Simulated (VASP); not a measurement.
# CoSi2 (CoSi2 (Fm-3m)) (Fm-3m) in VASP: single point with PBE

Aim: the single point of CoSi2 (CoSi2 (Fm-3m)) with PBE.

All numbers are computed with VASP 6.6.1; they aren't measurements. Logs are shortened: lines on timing, memory, paths and dates and some standing lists are left out, and cuts for length are marked.

### 1 The cell of the first run

The structure is cubic, space group Fm-3m (No. 225). Conventional cell: a = 5.581 Å, b = 5.581 Å, c = 5.581 Å, α = 90.00°, β = 90.00°, γ = 90.00°. Co (site symmetry m-3m) has 8 Si at 2.42 Å within 3.2 Å. Si (site symmetry -43m) has 4 Co at 2.42 Å and 6 Si at 2.79 Å within 3.2 Å.

### 2 Single point, PBE

INCAR reads:

```
SYSTEM = CoSi2
  PREC = Accurate
  ENCUT = 600
  EDIFF = 1E-6
  ISMEAR = -1
  SIGMA = 1.0
  LREAL = .False.
  LASPH = .True.
  NELM = 120
  ALGO = Normal
  ISIF = 2
  LWAVE = .False.
  LCHARG = .False.
  GGA = PE
  NBANDS = 46
  GGA_COMPAT = .False.
```

KPOINTS reads:

```
regular mesh
0
Gamma
  3 3 3
  0 0 0
```

POSCAR reads:

```
CoSi2
1.0
    5.5811669282      0.0000000000      0.0000000000
    0.0000000000      5.5811669282      0.0000000000
    0.0000000000      0.0000000000      5.5811669282
Co Si
4 8
Direct
    0.0000000000      0.0000000000      0.0000000000
    0.0000000000      0.5000000000      0.5000000000
    0.5000000000      0.0000000000      0.5000000000
    0.5000000000      0.5000000000      0.0000000000
    0.2500000000      0.2500000000      0.7500000000
    0.2500000000      0.7500000000      0.2500000000
    0.7500000000      0.2500000000      0.2500000000
    0.7500000000      0.7500000000      0.7500000000
    0.2500000000      0.2500000000      0.2500000000
    0.2500000000      0.7500000000      0.7500000000
    0.7500000000      0.2500000000      0.7500000000
    0.7500000000      0.7500000000      0.2500000000
```

Potentials or basis: VASP PAW PBE potentials, release 64 (Co, Si).

Launch:

```bash
> cat potpaw_PBE.64/Co/POTCAR potpaw_PBE.64/Si/POTCAR > POTCAR
> mpirun -np 1 vasp_std > vasp.out
```

OUTCAR:

```text
SYSTEM = CoSi2
   PREC = Accurate
   ENCUT = 600
   EDIFF = 1E-6
   ISMEAR = -1
   LREAL = .False.
   LASPH = .True.
   NELM = 120
   ISIF = 2
   GGA = PE

 ion  position               nearest neighbor table
   1  0.000  0.000  0.000-   5 2.42   6 2.42   7 2.42   8 2.42   9 2.42  10 2.42  11 2.42  12 2.42

   2  0.000  0.500  0.500-   5 2.42   6 2.42   7 2.42   8 2.42   9 2.42  10 2.42  11 2.42  12 2.42

   3  0.500  0.000  0.500-   5 2.42   6 2.42   7 2.42   8 2.42   9 2.42  10 2.42  11 2.42  12 2.42

   4  0.500  0.500  0.000-   5 2.42   6 2.42   7 2.42   8 2.42   9 2.42  10 2.42  11 2.42  12 2.42

   5  0.250  0.250  0.750-   1 2.42   2 2.42   3 2.42   4 2.42   9 2.79  10 2.79  11 2.79   9 2.79
                            10 2.79  11 2.79
   6  0.250  0.750  0.250-   1 2.42   2 2.42   3 2.42   4 2.42   9 2.79  10 2.79  12 2.79  10 2.79
                             9 2.79  12 2.79
   7  0.750  0.250  0.250-   1 2.42   2 2.42   3 2.42   4 2.42   9 2.79  11 2.79  12 2.79  11 2.79
                            12 2.79   9 2.79
   8  0.750  0.750  0.750-   1 2.42   2 2.42   3 2.42   4 2.42  10 2.79  11 2.79  12 2.79  12 2.79
                            11 2.79  10 2.79
   9  0.250  0.250  0.250-   1 2.42   2 2.42   3 2.42   4 2.42   5 2.79   6 2.79   7 2.79   5 2.79
                             6 2.79   7 2.79
  10  0.250  0.750  0.750-   1 2.42   2 2.42   3 2.42   4 2.42   5 2.79   6 2.79   8 2.79   6 2.79
                             5 2.79   8 2.79
  11  0.750  0.250  0.750-   1 2.42   2 2.42   3 2.42   4 2.42   5 2.79   7 2.79   8 2.79   7 2.79
                             8 2.79   5 2.79
  12  0.750  0.750  0.250-   1 2.42   2 2.42   3 2.42   4 2.42   6 2.79   7 2.79   8 2.79   8 2.79
                             7 2.79   6 2.79

  LATTYP: Found a simple cubic cell.
 ALAT       =     5.5811669282

  Lattice vectors:

 A1 = (   5.5811669282,   0.0000000000,   0.0000000000)
 A2 = (   0.0000000000,   5.5811669282,   0.0000000000)
 A3 = (   0.0000000000,   0.0000000000,   5.5811669282)

Analysis of symmetry for initial positions (statically):
=====================================================================
 Subroutine PRICEL returns following result:

  LATTYP: Found a face centered cubic cell.
 ALAT       =     5.5811669282

  Lattice vectors:

 A1 = (   2.7905834641,  -2.7905834641,   0.0000000000)
 A2 = (   2.7905834641,   0.0000000000,   2.7905834641)
 A3 = (   0.0000000000,  -2.7905834641,   2.7905834641)

   4 primitive cells build up your supercell.

 Routine SETGRP: Setting up the symmetry group for a
 simple cubic supercell.

 Subroutine GETGRP returns: Found 48 space group operations
 (whereof 48 operations were pure point group operations)
 out of a pool of 48 trial point group operations.

The static configuration has the point symmetry O_h .

Analysis of symmetry for dynamics (positions and initial velocities):
=====================================================================
 Subroutine PRICEL returns following result:

  LATTYP: Found a face centered cubic cell.
 ALAT       =     5.5811669282

  Lattice vectors:

 A1 = (   2.7905834641,  -2.7905834641,   0.0000000000)
 A2 = (   2.7905834641,   0.0000000000,   2.7905834641)
 A3 = (   0.0000000000,  -2.7905834641,   2.7905834641)

   4 primitive cells build up your supercell.

 Routine SETGRP: Setting up the symmetry group for a
 simple cubic supercell.

 Subroutine GETGRP returns: Found 48 space group operations
 (whereof 48 operations were pure point group operations)
 out of a pool of 48 trial point group operations.

The dynamic configuration has the point symmetry O_h .

 Subroutine INISYM returns: Found 48 space group operations
 (whereof 48 operations are pure point group operations),
 and found     4 'primitive' translations

----------------------------------------------------------------------------------------

                                     Primitive cell

  volume of cell :      43.4625

  direct lattice vectors                    reciprocal lattice vectors
     2.790583464 -2.790583464  0.000000000     0.179173999 -0.179173999 -0.179173999
     2.790583464  0.000000000  2.790583464     0.179173999  0.179173999  0.179173999
     0.000000000 -2.790583464  2.790583464    -0.179173999 -0.179173999  0.179173999

  length of vectors
     3.946480982  3.946480982  3.946480982     0.310338470  0.310338470  0.310338470

  position of ions in fractional coordinates (direct lattice)
     0.000000000  0.000000000  0.000000000
     0.250000000  0.250000000  0.250000000
     0.750000000  0.750000000  0.750000000

  ion indices of the primitive-cell ions
   primitive index   ion index
                 1           1
                 2           5
                 3           9

----------------------------------------------------------------------------------------

 KPOINTS: regular mesh

Automatic generation of k-mesh.
 Grid dimensions read from file:
 generate k-points for:    3    3    3

 Generating k-lattice:

  Cartesian coordinates                     Fractional coordinates (reciprocal lattice)
     0.059724666  0.000000000  0.000000000     0.333333333  0.000000000  0.000000000
     0.000000000  0.059724666  0.000000000     0.000000000  0.333333333  0.000000000
     0.000000000  0.000000000  0.059724666     0.000000000  0.000000000  0.333333333

  Length of vectors
     0.059724666  0.059724666  0.059724666

  Shift w.r.t. Gamma in fractional coordinates (k-lattice)
     0.000000000  0.000000000  0.000000000

 Subroutine IBZKPT returns following result:
 ===========================================

 Found      4 irreducible k-points:

 Following reciprocal coordinates:
            Coordinates               Weight
  0.000000  0.000000  0.000000      1.000000
  0.333333  0.000000  0.000000      6.000000
  0.333333  0.333333  0.000000     12.000000
  0.333333  0.333333  0.333333      8.000000
   k-points           NKPTS =      4   k-points in BZ     NKDIM =      4   number of bands    NBANDS=     46
   number of dos      NEDOS =    301   number of ions     NIONS =     12
   total plane-waves  NPLWV = 110592
   dimension x,y,z NGX =    48 NGY =   48 NGZ =   48
   dimension x,y,z NGXF=    96 NGYF=   96 NGZF=   96
   ions per type =               4   8
   NGX,Y,Z   is equivalent  to a cutoff of  14.30, 14.30, 14.30 a.u.
   NGXF,Y,Z  is equivalent  to a cutoff of  28.60, 28.60, 28.60 a.u.
 SYSTEM =  CoSi2
   PREC   = accura    normal or accurate (medium, high low for compatibility)
   ISTART =      0    job   : 0-new  1-cont  2-samecut
   ICHARG =      2    charge: 1-file 2-atom 10-const
   ISPIN  =      1    spin polarized calculation?
   LNONCOLLINEAR =      F non collinear calculations
   LSORBIT =      F    spin-orbit coupling
   LASPH  =      T    aspherical Exc in radial PAW
   ENCUT  =  600.0 eV  44.10 Ry    6.64 a.u.  11.15 11.15 11.15*2*pi/ulx,y,z
   NELM   =    120;   NELMIN=  2; NELMDL= -5     # of ELM steps
   EDIFF  = 0.1E-05   stopping-criterion for ELM
   LREAL  =      F    real-space projection
   EDIFFG = 0.1E-04   stopping-criterion for IOM
   NSW    =      0    number of steps for IOM
   IBRION =     -1    ionic relax: 0-MD 1-quasi-New 2-CG
   NFREE  =      0    steps in history (QN), initial steepest desc. (CG)
   ISIF   =      2    stress and relaxation
   ISYM   =      2    0-nonsym 1-usesym 2-fastsym
   POTIM  = 0.5000    time-step for ionic-motion
   TEBEG  =    0.0;   TEEND  =   0.0 temperature during run
   PSTRESS=    0.0 pullay stress
   NELECT =      68.0000    total number of electrons
   NUPDOWN=      -1.0000    fix difference up-down
   EMIN   =  10.00;   EMAX   =-10.00  energy-range for DOS
   EFERMI =   0.00;   METHOD = LEGACY
   ISMEAR =    -1;   SIGMA  =   1.00  broadening in eV -4-tet -1-fermi 0-gaus
   EFERMI_NEDOS =   21; number of points for ismear=-14 and -15
   IALGO  =     38    algorithm
   IMIX   =      4    mixing-type and parameters
     AMIX     =   0.40;   BMIX     =  1.00
     AMIX_MAG =   1.60;   BMIX_MAG =  1.00
  volume/ion in A,a.u.               =      14.49        97.77
  Fermi-wavevector in a.u.,A,eV,Ry     =   1.197254  2.262481 19.502809  1.433416
  Thomas-Fermi vector in A             =   2.333173
   LORBIT       =      0    0 simple, 1 ext, 2 COOP (PROOUT), +10 PAW based schemes
   GGA     = PE    functional components
   LHFCALC =     F    Hartree Fock is set to
   AEXX    =    0.0000 exact exchange contribution
   IVDW    =     0    specifies the selected vdW correction
   LEPSILON=     F    determine dielectric tensor
   LRPA    =     F    only Hartree local field effects (RPA)
 non-spin polarized calculation
  energy-cutoff  :      600.00
  volume of cell :      173.85
 maximum number of plane-waves:      5824
 NGX is ok and might be reduce to    48
   NGX = 23   NGY = 23   NGZ = 23

 number of electron      68.0000004 magnetization

 Free energy of the ion-electron system (eV)
  ---------------------------------------------------
  ext. energy  EPLUGINS =         0.00000000
  ---------------------------------------------------
  free energy    TOTEN  =       -86.76447560 eV

  energy without entropy =      -64.68741703  energy(sigma->0) =      -75.72594631

 E-fermi :   9.0157     XC(G=0): -11.2038

 val. band max:        8.8744014434   @ k =   0.3333   0.3333   0.3333
 cond. band min:       9.0515137123   @ k =   0.3333   0.0000   0.0000
 fundamental gap:      0.1771122689
 Fermi energy:         9.0157077475

 k-point     1 :       0.0000    0.0000    0.0000
  band No.  band energies     occupation
      1      -3.6680      1.99999
      2      -0.0566      1.99977
      3      -0.0566      1.99977
      4      -0.0566      1.99977
      5       2.0215      1.99817
      6       2.0215      1.99817
[... 38 lines left out ...]
     45      11.8325      0.11285
     46      11.8325      0.11285
[... 106 lines left out ...]
      6       0.5991      1.99956
[... 38 lines left out ...]
     45      12.4106      0.06491
     46      12.4106      0.06491

------------------------ aborting loop because EDIFF is reached ----------------------------------------

  FORCE on cell =-STRESS in cart. coord.  units (eV):
  Direction    XX          YY          ZZ          XY          YZ          ZX
  --------------------------------------------------------------------------------------
  -------------------------------------------------------------------------------------
  Total       -0.5690435     -0.5690435     -0.5690435     -0.0000000      0.0000000     -0.0000000
  in kB       -5.2442214     -5.2442214     -5.2442214     -0.0000000      0.0000000     -0.0000000
  external PRESSURE =      -5.2442214 kB  Pullay stress =       0.0000000 kB

 VOLUME and BASIS-vectors are now :
 -----------------------------------------------------------------------------
  energy-cutoff  :      600.00
  volume of cell :      173.85
      direct lattice vectors                 reciprocal lattice vectors
     5.581166928  0.000000000  0.000000000     0.179173999  0.000000000  0.000000000
     0.000000000  5.581166928  0.000000000     0.000000000  0.179173999  0.000000000
     0.000000000  0.000000000  5.581166928     0.000000000  0.000000000  0.179173999

 POSITION                                       TOTAL-FORCE (eV/Angst)
 -----------------------------------------------------------------------------------
      0.00000      0.00000      0.00000         0.000000     -0.000000      0.000000
      0.00000      2.79058      2.79058         0.000000      0.000000      0.000000
      2.79058      0.00000      2.79058         0.000000      0.000000      0.000000
      2.79058      2.79058      0.00000        -0.000000      0.000000     -0.000000
      1.39529      1.39529      4.18588        -0.000000     -0.000000     -0.000000
      1.39529      4.18588      1.39529         0.000000     -0.000000     -0.000000
      4.18588      1.39529      1.39529        -0.000000     -0.000000     -0.000000
      4.18588      4.18588      4.18588        -0.000000     -0.000000     -0.000000
      1.39529      1.39529      1.39529         0.000000     -0.000000     -0.000000
      1.39529      4.18588      4.18588         0.000000     -0.000000     -0.000000
      4.18588      1.39529      4.18588         0.000000     -0.000000     -0.000000
      4.18588      4.18588      1.39529         0.000000      0.000000     -0.000000
 -----------------------------------------------------------------------------------
    total drift:                                0.000000      0.000000     -0.000000

  FREE ENERGIE OF THE ION-ELECTRON SYSTEM (eV)
  ---------------------------------------------------
  free  energy   TOTEN  =       -86.7644755976 eV

  energy  without entropy=      -64.6874170283  energy(sigma->0) =      -75.72594631
```

Run time: 49 s. Hardware: 1 thread of Intel Xeon Platinum 8488C (Sapphire Rapids), shared host; peak memory 0.32 GiB.

Results:

```yaml
Free_energy: -86.7645 eV
Pressure: -0.5 GPa
Band_gap_on_the_k_mesh: zero (band 34 reaches 8.85 eV, above the bottom of band 35 at 8.01 eV)
```

Caveat: the k points lie up to 0.38 Å⁻¹ apart. Spin polarisation is off, so any magnetic state and its effect on volume and gap are missing.

The «fundamental gap» in VASP's log is the distance between the sampled levels on either side of the Fermi energy, which even a metal has on a finite mesh.

A closer look at the VASP input:

There is a warning in the output of the VASP run above:

```
Your highest band is occupied at some k-points! Unless you are
performing a calculation for an insulator or semiconductor, without
unoccupied bands, you have included TOO FEW BANDS!! Please increase
the parameter NBANDS in file INCAR to ensure that the highest band
is unoccupied at all k-points. It is always recommended to include
a few unoccupied bands to accelerate the convergence of
molecular-dynamics runs (even for insulators or semiconductors),
since the presence of unoccupied bands improves wavefunction
prediction and helps to suppress 'band-crossings'.
```

With 46 bands the highest one wasn't always empty. A run without an empty band can't tell whether further states should be occupied, and if they should, its results are off.

So the calculation was run again with this line in the INCAR, and nothing else changed:

```
NBANDS = 65
```

The warning no longer appears.

|  | first run | second run |
| --- | --- | --- |
| energy per atom, σ → 0 (eV) | -6.3105 | -6.2903 |
| pressure (GPa) | -0.52 | -0.08 |

With the change the energy per atom rises by 0.0202 eV and the pressure rises by 0.44 GPa. As far as this setting goes, the second run's values are the better ones. The other settings and the input cell are as before, and weren't tested.

Both runs used VASP 6.6.1, the later one in a build with local bug fixes that don't change this comparison. The second took 78 s on one core of an Intel Xeon Platinum 8375C, on a shared host.
